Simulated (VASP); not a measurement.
A run of VASP 6.6.1 is set up as follows.

Contents of INCAR:

```
ALGO = Normal
EDIFF = 1E-6
ENCUT = 520
GGA = PS
ISIF = 2
ISMEAR = 0
ISPIN = 2
LASPH = T
LCHARG = F
LDAU = T
LDAUJ = 0 0
LDAUL = 3 -1
LDAUPRINT = 1
LDAUTYPE = 2
LDAUU = 4 0
LMAXMIX = 6
LORBIT = 11
LREAL = F
LWAVE = F
MAGMOM = 0 0
NELM = 120
PREC = Accurate
SIGMA = 0.05
```

File KPOINTS:

```
k-points
0
Gamma
  6 6 6
```

The input POSCAR:

```
GdO
1.0
    0.0000000000      2.7000000000      2.7000000000
    2.7000000000      0.0000000000      2.7000000000
    2.7000000000      2.7000000000      0.0000000000
Gd O
1 1
Direct
    0.0000000000      0.0000000000      0.0000000000
    0.2500000000      0.2500000000      0.2500000000
```

Potentials or basis: VASP PAW PBE potentials, release 64 (Gd, O).

Run with:

```console
$ cat potpaw_PBE.64/Gd/POTCAR potpaw_PBE.64/O/POTCAR > POTCAR
$ mpirun -np 1 vasp_std > vasp.out
```

(1) Estimate the net moment.

(2) Estimate the pressure.

## Answers

(1) -7.86 μB per cell.

(2) -3.9 GPa.

Caveat: the PAW data sets were made with another functional, which shifts forces and pressure a little; a cell with one magnetic atom can't hold antiferromagnetic order, which such compounds often take.

Timing: the PBEsol+U single point behind this (2 atoms in its input) took 83 s on one MPI rank of Intel Xeon Platinum 8375C (Ice Lake). The host was shared with other jobs, which can slow a run.

Follow-up:

The output of the VASP run above holds a warning:

```
Your highest band is occupied at some k-points! Unless you are
performing a calculation for an insulator or semiconductor, without
unoccupied bands, you have included TOO FEW BANDS!! Please increase
the parameter NBANDS in file INCAR to ensure that the highest band
is unoccupied at all k-points. It is always recommended to include
a few unoccupied bands to accelerate the convergence of
molecular-dynamics runs (even for insulators or semiconductors),
since the presence of unoccupied bands improves wavefunction
prediction and helps to suppress 'band-crossings'.
```

With 16 bands the highest one wasn't always empty. A run without an empty band can't tell whether further states should be occupied, and if they should, its results are off.

So the calculation was run again with this line in the INCAR, all else as before:

```
NBANDS = 23
```

The warning no longer appears.

|  | first run | second run |
| --- | --- | --- |
| energy per atom, σ → 0 (eV) | -11.2002 | -6.4336 |
| size of the cell's net moment (μB) | 7.86 | 0.00 |

With the change the energy per atom rises by 4.7666 eV and the net moment falls by 7.86 μB. The two runs also end with different moments, so these changes include that of the magnetic state. The second has the higher free energy, so it isn't the ground state, and its values don't replace the first's.

Both runs used VASP 6.6.1, the later one in a build with local bug fixes that don't change this comparison. The second took 35 s on one core of an Intel Xeon 6975P-C, on a shared host.
